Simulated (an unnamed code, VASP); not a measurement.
# Ta20Te (Te/Ta(100)) in two plane-wave programs, part 2 of 2

Aim: how closely do two programs agree when they are given the same cell, functional and k mesh? The cell is taken from a series of runs on this material, whose earlier steps may have relaxed, scaled, displaced or heated it; both programs get it as it stands.

VASP 6.6.1 and the unnamed code.

So far: The starting structure; the unnamed code: single point, r2SCAN.

**3. VASP: single point, r2SCAN**

Level of this step: r2SCAN; plane waves and PAW (Ta_pv, Te) (VASP).

The same cell, functional, mesh and smearing now go to VASP, with its own data sets.

Lines of VASP's logs that name or quote its potential files are left out.

INCAR reads:

```
SYSTEM = Ta20Te
PREC = Accurate
ENCUT = 440
EDIFF = 1E-06
NELM = 300
ISMEAR = -1
SIGMA = 0.1
LREAL = .FALSE.
ALGO = Normal
METAGGA = R2SCAN
LASPH = .TRUE.
NBANDS = 140
LORBIT = 11
LWAVE = .FALSE.
LCHARG = .FALSE.
ISIF = 2
LDIPOL = .TRUE.
IDIPOL = 3
DIPOL = 0.5 0.5 0.469
LVHAR = .TRUE.
GGA_COMPAT = .FALSE.
NELMDL = -8
LMIXTAU = .TRUE.
KPAR = 4
AMIX = 0.1
BMIX = 1E-04
```

POSCAR reads:

```
Ta20Te
1.0
    6.6200000000      0.0000000000      0.0000000000
    0.0000000000      6.6200000000      0.0000000000
    0.0000000000      0.0000000000     26.7582090927
Ta Te
20 1
Direct
    0.0000000000      0.0000000000      0.3363453798
    0.2500000000      0.2500000000      0.3981955580
    0.0025888166      0.0025888166      0.4613834973
    0.2500000000      0.2500000000      0.5262959495
    0.9877939428      0.9877939428      0.5817877358
    0.0000000000      0.5000000000      0.3363453798
    0.2500000000      0.7500000000      0.3981955580
    0.0025888166      0.4974111834      0.4613834973
    0.2500000000      0.7500000000      0.5257809788
    0.9877939428      0.5122060572      0.5817877358
    0.5000000000      0.0000000000      0.3363453798
    0.7500000000      0.2500000000      0.3981955580
    0.4974111834      0.0025888166      0.4613834973
    0.7500000000      0.2500000000      0.5257809788
    0.5122060572      0.9877939428      0.5817877358
    0.5000000000      0.5000000000      0.3363453798
    0.7500000000      0.7500000000      0.3981955580
    0.4974111834      0.4974111834      0.4613834973
    0.7500000000      0.7500000000      0.5214590566
    0.5122060572      0.5122060572      0.5817877358
    0.2500000000      0.2500000000      0.6427811037
```

KPOINTS reads:

```
Automatic mesh
0
Gamma
5 5 1
0 0 0
```

The projector-augmented-wave data sets are Ta_pv and Te (PBE family, release 64).

Launch:

```
> mpirun -np 4 vasp_std
```

Numbers of over 12 decimals in the logs are rounded to 6 here.

The program printed:

```text
[banner, memory and clock lines left out]
running    4 mpi-ranks, on    1 nodes
 distrk:  each k-point on    1 cores,    4 groups
 distr:  one band on    1 cores,    1 groups

 POSCAR found type information on POSCAR TaTe
 POSCAR found :  2 types and      21 ions
|                                                                             |
|               ----> ADVICE to this user running VASP <----                  |
|                                                                             |
|     You have a (more or less) 'large supercell' and for larger cells it     |
|     might be more efficient to use real-space projection operators.         |
|     Therefore, try LREAL= Auto in the INCAR file.                           |
|     Mind: For very accurate calculation, you might also keep the            |
|     reciprocal projection scheme (i.e. LREAL=.FALSE.).                      |
|                                                                             |

|                                                                             |
|               ----> ADVICE to this user running VASP <----                  |
|                                                                             |
|     You enforced a specific xc type in the INCAR file but a different       |
|     [... a line on the potential file left out ...]
|     I HOPE YOU KNOW WHAT YOU ARE DOING!                                     |
|                                                                             |

 LDA part: xc-table for (None), standard interpolation
 POSCAR, INCAR and KPOINTS ok, starting setup
 FFT: planning ... GRIDC
 FFT: planning ... GRID_SOFT
 FFT: planning ... GRID
 WAVECAR not read
 entering main loop
       N       E                     dE             d eps       ncg     rms          rms(c)
DAV:   1     0.952435388881E+03    0.95244E+03   -0.11840E+05  2144   0.124E+03
DAV:   2    -0.966653648754E+03   -0.19191E+04   -0.18673E+04  1964   0.352E+02
DAV:   3    -0.106332067359E+04   -0.96667E+02   -0.93000E+02  2024   0.670E+01
DAV:   4    -0.106918747405E+04   -0.58668E+01   -0.57426E+01  2328   0.130E+01
DAV:   5    -0.106936803749E+04   -0.18056E+00   -0.17967E+00  2184   0.228E+00
DAV:   6    -0.106937853345E+04   -0.10496E-01   -0.10472E-01  2360   0.455E-01
DAV:   7    -0.106937896084E+04   -0.42739E-03   -0.42662E-03  2296   0.878E-02
DAV:   8    -0.106937899062E+04   -0.29777E-04   -0.29738E-04  2216   0.181E-02    0.600E+01
DAV:   9    -0.102084225545E+04    0.48537E+02   -0.13167E+02  2228   0.346E+01    0.474E+01
DAV:  10    -0.115181862262E+04   -0.13098E+03   -0.88897E+02  2448   0.555E+01    0.556E+01
DAV:  11    -0.100102489495E+04    0.15079E+03   -0.43153E+02  2296   0.408E+01    0.469E+01
DAV:  12    -0.992583809374E+03    0.84411E+01   -0.11539E+02  2160   0.223E+01    0.193E+01
DAV:  13    -0.979361702573E+03    0.13222E+02   -0.42609E+01  2240   0.165E+01    0.119E+01
DAV:  14    -0.979173641762E+03    0.18806E+00   -0.11617E+01  2240   0.792E+00    0.817E+00
[...]
DAV:  28    -0.985430355438E+03   -0.10200E-03   -0.13793E-04  1856   0.347E-02    0.421E-02
DAV:  29    -0.985430385568E+03   -0.30130E-04   -0.23952E-05  2000   0.132E-02    0.373E-02
DAV:  30    -0.985430427317E+03   -0.41749E-04   -0.70677E-05  2160   0.252E-02    0.193E-02
DAV:  31    -0.985430420534E+03    0.67833E-05   -0.13687E-05  1840   0.115E-02    0.126E-02
DAV:  32    -0.985430419408E+03    0.11260E-05   -0.47520E-06  1616   0.609E-03    0.103E-02
DAV:  33    -0.985430420723E+03   -0.13156E-05   -0.26934E-06  1424   0.566E-03    0.556E-03
DAV:  34    -0.985430421820E+03   -0.10961E-05   -0.74794E-07  1152   0.341E-03    0.398E-03
DAV:  35    -0.985430421569E+03    0.25097E-06   -0.41441E-07  1096   0.228E-03
   1 F= -.98543042E+03 E0= -.98512926E+03  d E =-.602319E+00
```

OUTCAR, selected parts (step 3):

```text
ion  position               nearest neighbor table
   1  0.000  0.000  0.336-   2 2.87   7 2.87  12 2.87  17 2.87   6 3.31  11 3.31   6 3.31  11 3.31
                             3 3.35
   2  0.250  0.250  0.398-   1 2.87   6 2.87  11 2.87  16 2.87   3 2.87  13 2.87   8 2.87  18 2.87
                            12 3.31   7 3.31   7 3.31  12 3.31   4 3.43
   3  0.003  0.003  0.461-  19 2.86   2 2.87  12 2.89   7 2.89   4 2.90  14 2.91   9 2.91  17 2.91
                             5 3.22  13 3.28   8 3.28   8 3.34  13 3.34   1 3.35
   4  0.250  0.250  0.526-   5 2.87  10 2.87  15 2.87  20 2.87  13 2.90   8 2.90  18 2.90   3 2.90
                            21 3.12   9 3.31  14 3.31   9 3.31  14 3.31   2 3.43
   5  0.988  0.988  0.582-  19 2.75  14 2.78   9 2.78   4 2.87  21 2.95  10 3.15  15 3.15   3 3.22
                            15 3.47  10 3.47
   6  0.000  0.500  0.336-   2 2.87   7 2.87  12 2.87  17 2.87  16 3.31   1 3.31   1 3.31  16 3.31
                             8 3.35
   7  0.250  0.750  0.398-   1 2.87   6 2.87  11 2.87  16 2.87   3 2.89  13 2.89   8 2.89  18 2.89
                            17 3.31   2 3.31   2 3.31  17 3.31   9 3.41
   8  0.003  0.497  0.461-  19 2.86   2 2.87  12 2.89   7 2.89   4 2.90  14 2.91   9 2.91  17 2.91
                            10 3.22  18 3.28   3 3.28   3 3.34  18 3.34   6 3.35
   9  0.250  0.750  0.526-   5 2.78  10 2.78  15 2.78  20 2.78  13 2.91   8 2.91  18 2.91   3 2.91
                             4 3.31   4 3.31  19 3.31  19 3.31   7 3.41
  10  0.988  0.512  0.582-  19 2.75  14 2.78   9 2.78   4 2.87  21 2.95  20 3.15   5 3.15   8 3.22
                            20 3.47   5 3.47
  11  0.500  0.000  0.336-   2 2.87   7 2.87  12 2.87  17 2.87  16 3.31   1 3.31  16 3.31   1 3.31
                            13 3.35
  12  0.750  0.250  0.398-   1 2.87   6 2.87  11 2.87  16 2.87   3 2.89  13 2.89   8 2.89  18 2.89
                            17 3.31   2 3.31  17 3.31   2 3.31  14 3.41
  13  0.497  0.003  0.461-  19 2.86   2 2.87  12 2.89   7 2.89   4 2.90  14 2.91   9 2.91  17 2.91
                            15 3.22  18 3.28   3 3.28   3 3.34  18 3.34  11 3.35
  14  0.750  0.250  0.526-   5 2.78  10 2.78  15 2.78  20 2.78  13 2.91   8 2.91  18 2.91   3 2.91
                             4 3.31   4 3.31  19 3.31  19 3.31  12 3.41
  15  0.512  0.988  0.582-  19 2.75  14 2.78   9 2.78   4 2.87  21 2.95  20 3.15   5 3.15  13 3.22
                            20 3.47   5 3.47
  16  0.500  0.500  0.336-   2 2.87   7 2.87  12 2.87  17 2.87   6 3.31  11 3.31  11 3.31   6 3.31
                            18 3.35
  17  0.750  0.750  0.398-   1 2.87   6 2.87  11 2.87  16 2.87   3 2.91  13 2.91   8 2.91  18 2.91
                            19 3.30   7 3.31  12 3.31  12 3.31   7 3.31
  18  0.497  0.497  0.461-  19 2.86   2 2.87  12 2.89   7 2.89   4 2.90  14 2.91   9 2.91  17 2.91
                            20 3.22   8 3.28  13 3.28  13 3.34   8 3.34  16 3.35
  19  0.750  0.750  0.521-   5 2.75  10 2.75  15 2.75  20 2.75  13 2.86   8 2.86  18 2.86   3 2.86
                            17 3.30   9 3.31  14 3.31  14 3.31   9 3.31
  20  0.512  0.512  0.582-  19 2.75  14 2.78   9 2.78   4 2.87  21 2.95  10 3.15  15 3.15  18 3.22
                            15 3.47  10 3.47
  21  0.250  0.250  0.643-   5 2.95  10 2.95  15 2.95  20 2.95   4 3.12

  LATTYP: Found a simple tetragonal cell.
 ALAT       =     6.6200000000
 C/A-ratio  =     4.0420255427

 Subroutine GETGRP returns: Found  8 space group operations
 (whereof  2 operations were pure point group operations)

The static configuration has the point symmetry C_1h.
 The point group associated with its full space group is C_4v.

 Found      6 irreducible k-points:

   k-points           NKPTS =      6   k-points in BZ     NKDIM =      6   number of bands    NBANDS=    140

   dimension x,y,z NGX =    48 NGY =   48 NGZ =  192
   dimension x,y,z NGXF=    96 NGYF=   96 NGZF=  384

   ENCUT  =  440.0 eV  32.34 Ry    5.69 a.u.  11.32 11.32 45.77*2*pi/ulx,y,z

   NELECT =     226.0000    total number of electrons

 k-points in reciprocal lattice and weights: Automatic mesh
   0.00000000  0.00000000  0.00000000       0.040
   0.20000000  0.00000000  0.00000000       0.160
   0.40000000  0.00000000  0.00000000       0.160
   0.20000000  0.20000000  0.00000000       0.160
   0.40000000  0.20000000  0.00000000       0.320
   0.40000000  0.40000000  0.00000000       0.160

 dipolmoment           0.000000      0.000000     -0.019405 electrons x Angstroem

 average (electrostatic) potential at core
       1 -49.4417       2 -48.3103       3 -48.3347       4 -48.4408       5 -49.1288
       6 -49.4417       7 -48.3448       8 -48.3347       9 -48.1553      10 -49.1288
      11 -49.4417      12 -48.3448      13 -48.3347      14 -48.1553      15 -49.1288
      16 -49.4417      17 -48.3807      18 -48.3347      19 -47.8730      20 -49.1288
      21-100.3890

 E-fermi :  -0.5730

 k-point     1 :       0.0000    0.0000    0.0000
  band No.  band energies     occupation
    ...
    107      -0.7993      1.81165
    108      -0.7993      1.81165
    109      -0.7060      1.58163
    110      -0.5479      0.87548
    111      -0.5479      0.87548
    112      -0.3827      0.25969
    113      -0.1936      0.04402
    114      -0.1401      0.02602
    115      -0.0595      0.01170
    116      -0.0595      0.01170
    ...

 k-point     2 :       0.2000    0.0000    0.0000
  band No.  band energies     occupation
    ...
    107      -0.8462      1.87775
    108      -0.8033      1.81825
    109      -0.7473      1.70207
    110      -0.6558      1.39207
    111      -0.5936      1.10267
    112      -0.4478      0.44467
    113      -0.3703      0.23289
    114      -0.3533      0.20004
    115      -0.2753      0.09696
    116      -0.2296      0.06250
    ...

 k-point     3 :       0.4000    0.0000    0.0000
  band No.  band energies     occupation
    ...
    110      -0.8720      1.90429
    111      -0.7885      1.79227
    112      -0.7153      1.61175
    113      -0.6210      1.23550
    114      -0.5642      0.95634
    115      -0.4626      0.49817
    116      -0.3481      0.19094
    117      -0.2743      0.09604
    118      -0.1151      0.02032
    119      -0.0891      0.01570
    ...

  Total      -22.1197616    -22.1197616    -19.2737528      0.0000000      0.0000000      0.0000000
  in kB      -30.2216382    -30.2216382    -26.3332126      0.0000000      0.0000000      0.0000000
  external PRESSURE =     -28.9254963 kB  Pullay stress =       0.0000000 kB

  energy-cutoff  :      440.00
  volume of cell :     1172.66
      direct lattice vectors                 reciprocal lattice vectors
     6.620000000  0.000000000  0.000000000     0.151057402  0.000000000  0.000000000
     0.000000000  6.620000000  0.000000000     0.000000000  0.151057402  0.000000000
     0.000000000  0.000000000 26.758209093     0.000000000  0.000000000  0.037371709

 POSITION                                       TOTAL-FORCE (eV/Angst)
 -----------------------------------------------------------------------------------
      0.00000      0.00000      9.00000        -0.024285     -0.024285      1.587764
      1.65500      1.65500     10.65500         0.000000      0.000000     -1.259663
      0.01714      0.01714     12.34580         0.016655      0.016655      0.032770
      1.65500      1.65500     14.08274         0.000000      0.000000     -0.078769
      6.53920      6.53920     15.56760         0.021782      0.021782     -0.359936
      0.00000      3.31000      9.00000        -0.024285      0.024285      1.587764
      1.65500      4.96500     10.65500         0.000000      0.000000     -1.186121
      0.01714      3.29286     12.34580         0.016655     -0.016655      0.032770
      1.65500      4.96500     14.06896         0.000000      0.000000      0.079860
      6.53920      3.39080     15.56760         0.021782     -0.021782     -0.359936
      3.31000      0.00000      9.00000         0.024285     -0.024285      1.587764
      4.96500      1.65500     10.65500         0.000000      0.000000     -1.186121
      3.29286      0.01714     12.34580        -0.016655      0.016655      0.032770
      4.96500      1.65500     14.06896         0.000000      0.000000      0.079860
      3.39080      6.53920     15.56760        -0.021782      0.021782     -0.359936
      3.31000      3.31000      9.00000         0.024285      0.024285      1.587764
      4.96500      4.96500     10.65500         0.000000      0.000000     -1.241722
      3.29286      3.29286     12.34580        -0.016655     -0.016655      0.032770
      4.96500      4.96500     13.95331         0.000000      0.000000      0.127511
      3.39080      3.39080     15.56760        -0.021782     -0.021782     -0.359936
      1.65500      1.65500     17.19967         0.000000      0.000000     -0.377226
 -----------------------------------------------------------------------------------
    total drift:                                0.000000     -0.000000      0.004356

  FREE ENERGIE OF THE ION-ELECTRON SYSTEM (eV)
  ---------------------------------------------------
  free  energy   TOTEN  =      -985.4304215685 eV

  energy  without entropy=     -984.8281023528  energy(sigma->0) =     -985.12926196

 vacuum level on the upper side and lower side of the slab         3.347         3.427

 total charge
# of ion       s       p       d       tot
------------------------------------------
    1        0.381   6.075   2.250   8.707
    2        0.381   6.181   2.346   8.908
    3        0.371   6.188   2.319   8.878
    4        0.369   6.171   2.369   8.908
    5        0.385   6.111   2.325   8.820
    6        0.381   6.075   2.250   8.707
    7        0.380   6.180   2.335   8.895
    8        0.371   6.188   2.319   8.878
    9        0.386   6.190   2.387   8.962
   10        0.385   6.111   2.325   8.820
   11        0.381   6.075   2.250   8.707
   12        0.380   6.180   2.335   8.895
   13        0.371   6.188   2.319   8.878
   14        0.386   6.190   2.387   8.962
   15        0.385   6.111   2.325   8.820
   16        0.381   6.075   2.250   8.707
   17        0.379   6.184   2.315   8.878
   18        0.371   6.188   2.319   8.878
   19        0.396   6.193   2.464   9.054
   20        0.385   6.111   2.325   8.820
   21        1.361   2.065   0.045   3.471
--------------------------------------------------
tot          8.964 125.030  46.559 180.554

[... 3 further parts left out ...]
```

**4. Side by side**

Known differences besides the potentials themselves: VASP keeps PBE cores, the unnamed code makes them for the functional; the data sets hold 276 valence electrons in the unnamed code (on its default PAW (the set named soft_2) files) and 226 in VASP; the cutoff is 500 eV in the unnamed code and 440 eV in VASP. Total energies have different zeros and are not compared.

The two programs side by side:

```
                                   quantity  unnamed  VASP  difference
 work function, lower of the two faces (eV)    3.92  3.92        0.00
work function, higher of the two faces (eV)    4.00  4.00        0.00
```

Where the cell holds vacuum, a pressure given here is an average over it and none of the material.

**5. Summary of results**

* difference in work function, higher of the two faces (single point, r2SCAN): -0.0019 eV

In words: The difference in work function, higher of the two faces is -0.0019 eV (single point, r2SCAN). The data sets hold unlike numbers of valence electrons (276 in the unnamed code and 226 in VASP), so part of the differences may come from the potentials. VASP runs on this material, other cells and data sets included, that failed, at least at their first try: single point, r2SCAN (not converged). How closely two codes agree says nothing of how well the functional describes the real material.

[Lines on the potential files, build, host, timing and source positions are cut from VASP's logs without a mark.]

[Logs are printed without paths, hosts, clocks, repeated set-up lines and the standing remarks that a program may print on its own settings, such as how far it seeks lower states.]

[Hosts, paths, dates, database ids (printed as entryN), source tags and the programs' standing remarks are cut or masked in the printed files.]

[VASP runs that did not converge can be left out without a line of their own.]
